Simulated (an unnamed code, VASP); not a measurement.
# TiTe2 in two plane-wave programs, part 2 of 3

Wanted: the spread between two codes on one cell, functional and k mesh. The cell is taken from a series of runs on this material, whose earlier steps may have relaxed, scaled, displaced or heated it; both programs get it as it stands.

VASP 6.6.1 and the unnamed code.

So far: Set-up; the unnamed code: zone-centre phonons, PBE, pair 1.

## Step 3: VASP: zone-centre phonons, PBE, pair 1

Level of this step: PBE, no spin polarisation; plane waves and PAW (Ti_sv, Te) (VASP).

The same cell, functional, mesh and smearing now go to VASP, with its own data sets.

Lines of VASP's logs that name or quote its potential files are left out.

The input, INCAR:

```
SYSTEM = TiTe2
PREC = Accurate
ENCUT = 500
EDIFF = 1E-08
NELM = 120
ISMEAR = 1
SIGMA = 0.2
LREAL = .FALSE.
ALGO = Normal
GGA = PE
NBANDS = 18
LASPH = .TRUE.
LORBIT = 11
LWAVE = .FALSE.
LCHARG = .FALSE.
ISIF = 2
LDIPOL = .TRUE.
IDIPOL = 3
DIPOL = 0.5 0.5 0.329
LVHAR = .TRUE.
IBRION = 8
GGA_COMPAT = .FALSE.
NELMDL = -8
KPAR = 2
```

The input, POSCAR:

```
TiTe2
1.0
    3.7539879042      0.0000000000      0.0000000000
   -1.8769939521      3.4136013351      0.0000000000
    0.0000000000      0.0000000000     30.4240000000
Ti Te
1 2
Direct
    0.0000000000      0.0000000000      0.3286878780
    0.3298273037      0.6596546074      0.3845892551
    0.6701726963      0.3403453926      0.2727865009
```

The input, KPOINTS:

```
Automatic mesh
0
Gamma
12 12 1
0 0 0
```

PAW data sets: Ti_sv and Te (PBE family, release 64).

Command:

```sh
$ mpirun -np 2 vasp_std
```

Numbers of over 12 decimals in the logs are rounded to 6 here.

The program printed:

```text
[banner, memory and clock lines left out]
running    2 mpi-ranks, on    1 nodes
 distrk:  each k-point on    1 cores,    2 groups
 distr:  one band on    1 cores,    1 groups

 POSCAR found type information on POSCAR TiTe
 POSCAR found :  2 types and       3 ions
 LDA part: xc-table for (Slater+PW92), standard interpolation
 POSCAR, INCAR and KPOINTS ok, starting setup
 FFT: planning ... GRIDC
 FFT: planning ... GRID_SOFT
 FFT: planning ... GRID
 WAVECAR not read
 entering main loop
       N       E                     dE             d eps       ncg     rms          rms(c)
DAV:   1     0.147782216603E+03    0.14778E+03   -0.98069E+03  1892   0.931E+02
DAV:   2     0.133493718645E+01   -0.14645E+03   -0.14367E+03  2042   0.218E+02
DAV:   3    -0.175464715522E+02   -0.18881E+02   -0.18768E+02  2876   0.711E+01
DAV:   4    -0.186339403773E+02   -0.10875E+01   -0.10831E+01  2130   0.168E+01
DAV:   5    -0.187444118368E+02   -0.11047E+00   -0.11039E+00  2474   0.424E+00
DAV:   6    -0.187455160712E+02   -0.11042E-02   -0.11041E-02  2216   0.519E-01
DAV:   7    -0.187455490268E+02   -0.32956E-04   -0.32955E-04  2460   0.818E-02
DAV:   8    -0.187455493130E+02   -0.28625E-06   -0.28601E-06  2136   0.824E-03    0.118E+01
DAV:   9    -0.189305589002E+02   -0.18501E+00   -0.43860E+01  1786   0.407E+01    0.175E+01
DAV:  10    -0.167131037225E+02    0.22175E+01   -0.51456E+01  1976   0.398E+01    0.675E+00
DAV:  11    -0.162781332769E+02    0.43497E+00   -0.14603E+00  1744   0.811E+00    0.311E+00
DAV:  12    -0.161765405477E+02    0.10159E+00   -0.15313E+00  2170   0.788E+00    0.193E+00
DAV:  13    -0.161684358689E+02    0.81047E-02   -0.63709E-01  1866   0.570E+00    0.124E+00
DAV:  14    -0.161465317045E+02    0.21904E-01   -0.15603E-01  1812   0.283E+00    0.319E-01
[...]
DAV:  26    -0.161462124983E+02   -0.15246E-05   -0.17753E-08  1648   0.721E-04    0.727E-04
DAV:  27    -0.161462153852E+02   -0.28868E-05   -0.11657E-07  1608   0.171E-03    0.110E-03
DAV:  28    -0.161462155057E+02   -0.12056E-06   -0.18594E-09  1392   0.390E-04    0.769E-04
DAV:  29    -0.161462162172E+02   -0.71146E-06   -0.94452E-09  1344   0.324E-04    0.176E-04
DAV:  30    -0.161462163245E+02   -0.10730E-06   -0.21334E-10  1328   0.181E-04    0.163E-04
DAV:  31    -0.161462164091E+02   -0.84635E-07   -0.86860E-11  1282   0.152E-04    0.750E-05
DAV:  32    -0.161462164378E+02   -0.28635E-07    0.46425E-10  1192   0.671E-05    0.332E-05
DAV:  33    -0.161462164437E+02   -0.59390E-08    0.71794E-10   994   0.335E-05
   1 F= -.16146216E+02 E0= -.16146919E+02  d E =0.210709E-02
 Linear response reoptimize wavefunctions to high precision
DAV:   1    -0.161462164465E+02   -0.28181E-08    0.74210E-10  1250   0.177E-05
DAV:   2    -0.161462164465E+02   -0.18190E-10    0.77507E-10   982   0.723E-06
 Linear response DOF=           6
 Linear response progress:
  Degree of freedom:   1/  6
       N       E                     dE             d eps       ncg     rms          rms(c)
RMM:   1    -0.740126379516E+00   -0.74013E+00    0.12088E+01  1570   0.136E+02
RMM:   2    -0.695570857244E+00    0.44556E-01   -0.42116E-01  2654   0.488E+00    0.210E-01
RMM:   3    -0.693910180759E+00    0.16607E-02   -0.24156E-02  3017   0.104E+00    0.108E-01
RMM:   4    -0.694430823271E+00   -0.52064E-03   -0.16875E-02  3554   0.466E-01    0.412E-02
RMM:   5    -0.695526584169E+00   -0.10958E-02   -0.90912E-04  3566   0.154E-01    0.314E-02
RMM:   6    -0.696135617817E+00   -0.60903E-03   -0.28575E-04  3324   0.814E-02    0.182E-02
RMM:   7    -0.696521440070E+00   -0.38582E-03   -0.50641E-05  3496   0.424E-02    0.493E-03
RMM:   8    -0.696347262727E+00    0.17418E-03   -0.23149E-05  3828   0.210E-02    0.146E-03
RMM:   9    -0.696369049743E+00   -0.21787E-04   -0.11185E-05  3903   0.972E-03    0.479E-04
RMM:  10    -0.696372698905E+00   -0.36492E-05   -0.81559E-06  4090   0.524E-03    0.364E-04
RMM:  11    -0.696389106702E+00   -0.16408E-04   -0.68358E-06  3708   0.342E-03    0.142E-04
[...]
RMM:  23    -0.702095501199E+00   -0.48998E-07   -0.27504E-07  3581   0.203E-04    0.863E-05
RMM:  24    -0.702095512743E+00   -0.11544E-07   -0.25156E-07  3823   0.179E-04    0.963E-05
RMM:  25    -0.702095507405E+00    0.53385E-08   -0.21947E-07  3291   0.163E-04    0.131E-04
RMM:  26    -0.702095540258E+00   -0.32854E-07   -0.20506E-07  3146   0.146E-04    0.138E-04
RMM:  27    -0.702095542504E+00   -0.22451E-08   -0.16218E-07  2871   0.131E-04    0.163E-04
RMM:  28    -0.702095564838E+00   -0.22335E-07   -0.16435E-07  3614   0.119E-04    0.157E-04
RMM:  29    -0.702095708154E+00   -0.14332E-06   -0.13434E-07  4438   0.114E-04    0.104E-04
RMM:  30    -0.702095886568E+00   -0.17841E-06   -0.13740E-07  4451   0.102E-04    0.688E-05
RMM:  31    -0.702096004719E+00   -0.11815E-06   -0.11261E-07  4215   0.901E-05    0.675E-05
RMM:  32    -0.702096028413E+00   -0.23693E-07   -0.10558E-07  3378   0.801E-05    0.750E-05
RMM:  33    -0.702096057422E+00   -0.29010E-07   -0.94173E-08  4229   0.779E-05    0.464E-05
RMM:  34    -0.702096077007E+00   -0.19585E-07   -0.90241E-08  3686   0.699E-05    0.365E-05
RMM:  35    -0.702096076913E+00    0.93878E-10   -0.71102E-08  2352   0.640E-05    0.396E-05
 first order change of Fermi-energy   0.17244E-02
 force on displaced ion       1 direction 2 :  -0.000  -2.913   0.645
[...]
RMM:  21    -0.718928728475E+00   -0.11894E-06   -0.92663E-06  3558   0.265E-03    0.982E-05
RMM:  22    -0.718928871931E+00   -0.14346E-06   -0.84543E-06  3867   0.245E-03    0.135E-04
RMM:  23    -0.718929001532E+00   -0.12960E-06   -0.76697E-06  3725   0.229E-03    0.174E-04
RMM:  24    -0.718929101350E+00   -0.99818E-07   -0.70652E-06  3384   0.215E-03    0.191E-04
RMM:  25    -0.718929265509E+00   -0.16416E-06   -0.64246E-06  3505   0.204E-03    0.251E-04
RMM:  26    -0.718929383697E+00   -0.11819E-06   -0.59463E-06  3575   0.189E-03    0.292E-04
RMM:  27    -0.718929405825E+00   -0.22128E-07   -0.54465E-06  3820   0.181E-03    0.289E-04
RMM:  28    -0.718929485017E+00   -0.79192E-07   -0.50534E-06  3581   0.169E-03    0.291E-04
 first order change of Fermi-energy   0.73718E-01
 force on displaced ion       1 direction 3 :  -0.000   0.443 -24.295
 Linear response progress:
  Degree of freedom:   4/  6
       N       E                     dE             d eps       ncg     rms          rms(c)
RMM:   1    -0.426327745167E-01   -0.42633E-01    0.16235E-02  6394   0.106E+00
RMM:   2    -0.414192083477E-01    0.12136E-02   -0.40957E-03  5447   0.332E-01    0.703E-02
RMM:   3    -0.416004163213E-01   -0.18121E-03   -0.69248E-04  6171   0.122E-01    0.392E-02
RMM:   4    -0.416770124529E-01   -0.76596E-04   -0.13959E-04  6712   0.509E-02    0.309E-02
RMM:   5    -0.418103359304E-01   -0.13332E-03   -0.40108E-05  5496   0.361E-02    0.120E-02
RMM:   6    -0.418142344210E-01   -0.38985E-05   -0.13936E-05  5758   0.236E-02    0.510E-03
RMM:   7    -0.418079070552E-01    0.63274E-05   -0.44999E-06  6677   0.981E-03    0.226E-03
RMM:   8    -0.418051240094E-01    0.27830E-05   -0.15855E-06  6753   0.406E-03    0.475E-04
RMM:   9    -0.418057058906E-01   -0.58188E-06   -0.26112E-06  6815   0.187E-03    0.365E-04
RMM:  10    -0.418060733361E-01   -0.36745E-06    0.10792E-06  6954   0.925E-04    0.961E-05
RMM:  11    -0.418061278425E-01   -0.54506E-07   -0.57736E-07  6990   0.481E-04    0.407E-05
RMM:  12    -0.418060763839E-01    0.51459E-07    0.41204E-07  6993   0.253E-04    0.189E-05
RMM:  13    -0.418060881876E-01   -0.11804E-07   -0.34571E-07  7155   0.141E-04    0.147E-05
RMM:  14    -0.418061044057E-01   -0.16218E-07    0.13339E-07  6899   0.806E-05    0.379E-06
RMM:  15    -0.418061060107E-01   -0.16050E-08   -0.86727E-08  7189   0.458E-05    0.171E-06
 first order change of Fermi-energy  -0.29858E-02
 force on displaced ion       2 direction 1 :  -2.671  -0.001   0.001
 Linear response progress:
  Degree of freedom:   5/  6
       N       E                     dE             d eps       ncg     rms          rms(c)
RMM:   1    -0.440273278137E-01   -0.44027E-01    0.17624E-02  3725   0.107E+00
RMM:   2    -0.426491622909E-01    0.13782E-02   -0.42566E-03  3255   0.338E-01    0.718E-02
RMM:   3    -0.428428769871E-01   -0.19371E-03   -0.72345E-04  3492   0.127E-01    0.428E-02
RMM:   4    -0.429218018940E-01   -0.78925E-04   -0.14214E-04  3551   0.601E-02    0.346E-02
RMM:   5    -0.429721988537E-01   -0.50397E-04   -0.47082E-05  3205   0.455E-02    0.310E-02
RMM:   6    -0.430686811228E-01   -0.96482E-04   -0.24350E-05  3036   0.373E-02    0.476E-03
RMM:   7    -0.430661258789E-01    0.25552E-05   -0.86026E-06  3944   0.154E-02    0.287E-03
RMM:   8    -0.430616776718E-01    0.44482E-05   -0.17470E-06  3884   0.580E-03    0.613E-04
RMM:   9    -0.430640200880E-01   -0.23424E-05   -0.22282E-06  4106   0.267E-03    0.394E-04
RMM:  10    -0.430640147546E-01    0.53334E-08   -0.17982E-07  4078   0.126E-03    0.180E-04
RMM:  11    -0.430641634169E-01   -0.14866E-06   -0.85501E-07  4027   0.672E-04    0.525E-05
RMM:  12    -0.430640339471E-01    0.12947E-06    0.21721E-07  4098   0.358E-04    0.258E-05
RMM:  13    -0.430640482732E-01   -0.14326E-07   -0.50403E-07  4141   0.201E-04    0.143E-05
RMM:  14    -0.430640742825E-01   -0.26009E-07    0.24542E-08  3976   0.112E-04    0.785E-06
RMM:  15    -0.430640645555E-01    0.97270E-08   -0.11294E-07  4140   0.638E-05    0.339E-06
RMM:  16    -0.430640762600E-01   -0.11705E-07   -0.31024E-08  3937   0.379E-05    0.254E-06
RMM:  17    -0.430640859198E-01   -0.96598E-08   -0.34298E-08  3815   0.263E-05    0.418E-06
 first order change of Fermi-energy   0.27656E-01
 force on displaced ion       2 direction 2 :  -0.000  -2.705   0.309
 Linear response progress:
  Degree of freedom:   6/  6
       N       E                     dE             d eps       ncg     rms          rms(c)
RMM:   1    -0.102128013228E+00   -0.10213E+00   -0.65531E-02  3294   0.209E+00
RMM:   2    -0.772852711985E-01    0.24843E-01   -0.18807E-02  3300   0.542E-01    0.257E-01
RMM:   3    -0.733537829066E-01    0.39315E-02   -0.14363E-02  3182   0.436E-01    0.156E-01
[... 12 lines left out ...]
RMM:  16    -0.725574142424E-01    0.93441E-06   -0.57215E-07  3707   0.399E-04    0.107E-04
RMM:  17    -0.725564269093E-01    0.98733E-06   -0.28535E-07  3794   0.239E-04    0.267E-05
RMM:  18    -0.725558527068E-01    0.57420E-06   -0.31916E-07  3829   0.151E-04    0.250E-05
RMM:  19    -0.725555448291E-01    0.30788E-06   -0.11238E-07  3959   0.887E-05    0.138E-05
RMM:  20    -0.725554470670E-01    0.97762E-07   -0.10911E-07  3921   0.550E-05    0.461E-06
RMM:  21    -0.725554404214E-01    0.66456E-08   -0.23628E-08  3927   0.329E-05    0.362E-06
 first order change of Fermi-energy   0.20589E+00
 force on displaced ion       2 direction 3 :   0.000   0.370  -2.320
 Linear response finished
```

Hardware: 2 MPI ranks of Intel Xeon Platinum 8259CL at 2.50GHz (Skylake/Cascade Lake), shared host.

From OUTCAR (step 3):

```text
ion  position               nearest neighbor table
   1  0.000  0.000  0.329-   3 2.79   3 2.79   2 2.79   2 2.79   3 2.82   2 2.82
   2  0.330  0.660  0.385-   1 2.79   1 2.79   1 2.82
   3  0.670  0.340  0.273-   1 2.79   1 2.79   1 2.82

  LATTYP: Found a base centered orthorhombic cell.
 ALAT       =     3.7539879042
 B/A-ratio  =     1.8186533480
 C/A-ratio  =     8.1044480633

 Subroutine GETGRP returns: Found  4 space group operations
 (whereof  2 operations were pure point group operations)

The static configuration has the point symmetry C_1h.
 The point group associated with its full space group is C_2h.

 Found     43 irreducible k-points:

   k-points           NKPTS =     43   k-points in BZ     NKDIM =     43   number of bands    NBANDS=     18

   dimension x,y,z NGX =    28 NGY =   28 NGZ =  224
   dimension x,y,z NGXF=    56 NGYF=   56 NGZF=  448

   ENCUT  =  500.0 eV  36.75 Ry    6.06 a.u.   6.84  7.10 55.47*2*pi/ulx,y,z

   NELECT =      24.0000    total number of electrons

 k-points in reciprocal lattice and weights: Automatic mesh
   0.00000000  0.00000000  0.00000000       0.007
   0.08333333  0.00000000  0.00000000       0.028
   0.16666667  0.00000000  0.00000000       0.028
   0.25000000  0.00000000  0.00000000       0.028
   0.33333333  0.00000000  0.00000000       0.028
   0.41666667 -0.00000000  0.00000000       0.028
   0.50000000  0.00000000  0.00000000       0.014
   0.00000000  0.08333333  0.00000000       0.014
   0.08333333  0.08333333  0.00000000       0.028
[...]
0.16666667  0.41666667  0.00000000       0.014
   0.00000000  0.50000000  0.00000000       0.007

 dipolmoment           0.000000      0.000000      0.000000 electrons x Angstroem

 average (electrostatic) potential at core
       1 -84.2662       2 -96.5152       3 -96.5152

  Total       -0.3818464     -1.6237311      0.0153990      0.0000000     -0.0019956      0.0000000
  in kB       -1.5691964     -6.6727171      0.0632819      0.0000000     -0.0082008      0.0000000
  external PRESSURE =      -2.7262105 kB  Pullay stress =       0.0000000 kB

  energy-cutoff  :      500.00
  volume of cell :      389.87
      direct lattice vectors                 reciprocal lattice vectors
     3.753987904  0.000000000  0.000000000     0.266383384  0.146472875  0.000000000
    -1.876993952  3.413601335  0.000000000     0.000000000  0.292945749  0.000000000
     0.000000000  0.000000000 30.424000000     0.000000000  0.000000000  0.032868788

 POSITION                                       TOTAL-FORCE (eV/Angst)
 -----------------------------------------------------------------------------------
      0.00000      0.00000     10.00000         0.000000      0.000000      0.000000
      0.00000      2.25180     11.70074        -0.000000     -0.000416      0.008216
      1.87699      1.16180      8.29926         0.000000      0.000416     -0.008216
 -----------------------------------------------------------------------------------
    total drift:                                0.000000      0.000002     -0.000019

 Eigenvectors and eigenvalues of the dynamical matrix
 ----------------------------------------------------

   1 f  =   11.269772 THz    70.810069 2PiTHz  375.919146 cm-1    46.608013 meV
             X         Y         Z           dx          dy          dz
      0.000000  0.000000 10.000000     0.000000   -0.027314    0.988810
      0.000000  2.251798 11.700743     0.000000    0.008308   -0.103371
      1.876994  1.161803  8.299257    -0.000000    0.008308   -0.103371

   2 f  =    4.204985 THz    26.420699 2PiTHz  140.263195 cm-1    17.390412 meV
             X         Y         Z           dx          dy          dz
      0.000000  0.000000 10.000000    -0.000000   -0.914719   -0.036649
      0.000000  2.251798 11.700743     0.000000    0.282786   -0.031708
      1.876994  1.161803  8.299257     0.000000    0.282786   -0.031708

   3 f  =    3.926079 THz    24.668280 2PiTHz  130.959889 cm-1    16.236950 meV
             X         Y         Z           dx          dy          dz
      0.000000  0.000000 10.000000    -0.917247    0.000000    0.000000
      0.000000  2.251798 11.700743     0.281654   -0.000000    0.000000
      1.876994  1.161803  8.299257     0.281654    0.000000   -0.000000

   4 f  =    3.896271 THz    24.480994 2PiTHz  129.965619 cm-1    16.113676 meV
             X         Y         Z           dx          dy          dz
      0.000000  0.000000 10.000000     0.000000    0.000000   -0.000000
      0.000000  2.251798 11.700743    -0.000000   -0.054282    0.705020
      1.876994  1.161803  8.299257    -0.000000    0.054282   -0.705020

   5 f  =    2.790316 THz    17.532071 2PiTHz   93.074913 cm-1    11.539813 meV
             X         Y         Z           dx          dy          dz
      0.000000  0.000000 10.000000     0.000000   -0.000000   -0.000000
      0.000000  2.251798 11.700743     0.707107    0.000000    0.000000
      1.876994  1.161803  8.299257    -0.707107   -0.000000   -0.000000

   6 f  =    2.734204 THz    17.179511 2PiTHz   91.203230 cm-1    11.307754 meV
             X         Y         Z           dx          dy          dz
      0.000000  0.000000 10.000000     0.000000    0.000000    0.000000
      0.000000  2.251798 11.700743     0.000000   -0.705020   -0.054282
      1.876994  1.161803  8.299257    -0.000000    0.705020    0.054282

   7 f/i=    0.003654 THz     0.022956 2PiTHz    0.121868 cm-1     0.015110 meV
             X         Y         Z           dx          dy          dz
      0.000000  0.000000 10.000000     0.398318    0.000000    0.000000
      0.000000  2.251798 11.700743     0.648592    0.000000    0.000000
      1.876994  1.161803  8.299257     0.648592    0.000000    0.000000

   8 f/i=    0.014202 THz     0.089237 2PiTHz    0.473744 cm-1     0.058737 meV
             X         Y         Z           dx          dy          dz
      0.000000  0.000000 10.000000     0.000000   -0.400549   -0.000293
      0.000000  2.251798 11.700743     0.000000   -0.647904   -0.000557
      1.876994  1.161803  8.299257     0.000000   -0.647904   -0.000557

   9 f/i=    3.035165 THz    19.070504 2PiTHz  101.242203 cm-1    12.552428 meV
             X         Y         Z           dx          dy          dz
      0.000000  0.000000 10.000000    -0.000000   -0.045866    0.144609
      0.000000  2.251798 11.700743    -0.000000    0.013545    0.698791
      1.876994  1.161803  8.299257    -0.000000    0.013545    0.698791

 ELASTIC MODULI CONTR FROM IONIC RELAXATION (kBar)
 Direction    XX          YY          ZZ          XY          YZ          ZX
 --------------------------------------------------------------------------------
 XX         -64.9096    -47.7302   -105.5637      0.0000     32.0544     -0.0000
 YY         -47.7302    -57.6212   -100.3585     -0.0000    -20.9078      0.0000
 ZZ        -105.5637   -100.3585   -194.6267     -0.0000      7.2368      0.0000
 XY           0.0000     -0.0000     -0.0000    -13.5416     -0.0000     32.7545
 YZ          32.0544    -20.9078      7.2368     -0.0000   -103.6628      0.0000
 ZX          -0.0000      0.0000      0.0000     32.7545      0.0000    -79.2266
 --------------------------------------------------------------------------------

 vacuum level on the upper side and lower side of the slab         2.407         2.407
```

This run has no spin polarisation, so a moment on Ti, if there is one, isn't seen. Energies printed during the response cycles are not total energies of the cell.

## Step 4: Side by side

Known differences besides the potentials themselves: the unnamed code cuts the interaction across the vacuum, VASP repeats the sheet with a dipole correction (LDIPOL); the data sets hold 44 valence electrons in the unnamed code (on its PAW soft_1 files) and 24 in VASP; the cutoff is 420 eV in the unnamed code and 500 eV in VASP. Total energies have different zeros and are not compared.

Compared:

| quantity | unnamed code | VASP | difference |
| --- | --- | --- | --- |
| frequency 9 of the sorted lists (cm⁻¹) | 245.6 | 375.9 | -130.3 |

That frequency is where the two lists differ most. Here are all the zone-centre modes by rising frequency (cm⁻¹; imaginary ones negative). Three are rigid translations and should lie at zero:

| program | modes |
| --- | --- |
| unnamed code | 0.0, 0.0, 0.0, 91.3, 92.8, 130.0, 130.2, 137.1, 245.6 |
| VASP | -101.2, -0.5, -0.1, 91.2, 93.1, 130.0, 131.0, 140.3, 375.9 |

Not compared: the zone-centre modes one by one (VASP has an acoustic mode far from zero). Where the cell holds vacuum, a pressure given here is an average over it and none of the material.

## Correction: the dipole correction in a response run

The input of VASP's phonon run in step 3 combines linear response (IBRION = 8) with the dipole correction (LDIPOL). VASP doesn't warn of that, but in this version the combination can spoil the modes that move atoms along the normal. The modes show it: a free slab can be moved in any direction at no cost, so three of them must be zero, yet only two lie within 10 cm⁻¹ of zero.

The rerun leaves the dipole correction out. Changes to INCAR:

```diff
-LDIPOL = .TRUE.
-IDIPOL = 3
-DIPOL = 0.5 0.5 0.329
-LVHAR = .TRUE.
-KPAR = 2
+KPAR = 8
```

KPAR shares the k points among the ranks. Before and after:

| run | LDIPOL |
| --- | --- |
| first run | on |
| rerun | off |
| finite displacements | on |

The modes in cm⁻¹, with imaginary ones negative and each column sorted, so that a row need not be the same vibration throughout:

| no. | first run | rerun | finite displacements | unnamed code, unchanged |
| --- | --- | --- | --- | --- |
| 1 | -101.2 | -0.5 | -0.2 | 0.0 |
| 2 | -0.5 | -0.2 | 0.0 | 0.0 |
| 3 | -0.1 | 0.0 | 0.0 | 0.0 |
| 4 | 91.2 | 91.2 | 91.4 | 91.3 |
| 5 | 93.1 | 93.1 | 92.9 | 92.8 |
| 6 | 130.0 | 129.9 | 129.9 | 130.0 |
| 7 | 131.0 | 130.7 | 130.4 | 130.2 |
| 8 | 140.3 | 138.7 | 137.7 | 137.1 |
| 9 | 375.9 | 245.4 | 245.5 | 245.6 |

Finite displacements (IBRION = 6) are an independent check, and do work with the dipole correction. Row by row, the rerun and that check differ by at most 1.1 cm⁻¹. Differences are taken before rounding. The first run was on 2 MPI ranks of Intel Xeon Platinum 8259CL at 2.50GHz (Skylake/Cascade Lake), shared host. The new runs used another build of VASP 6.6.1, on 8 MPI ranks of AMD EPYC (Zen 4) in a virtual machine, shared host.

Row by row, the first run and the rerun differ most at no. 1 (-101.2 against -0.5 cm⁻¹) and no. 9 (375.9 against 245.4 cm⁻¹). Row by row, the rerun and the unnamed code differ by at most 1.7 cm⁻¹. These values supersede the first ones. Other numbers and conclusions above still rest on the first settings, and may be off too.

(Continued in part 3 of 3.)

[Lines on the potential files, build, host, timing and source positions are cut from VASP's logs without a mark.]

[Logs are printed without paths, hosts, clocks, repeated set-up lines and the standing remarks that a program may print on its own settings, such as how far it seeks lower states.]

[Hosts, paths, dates, database ids (printed as entryN), source tags and the programs' standing remarks are cut or masked in the printed files.]

[VASP runs that did not converge can be left out without a line of their own.]
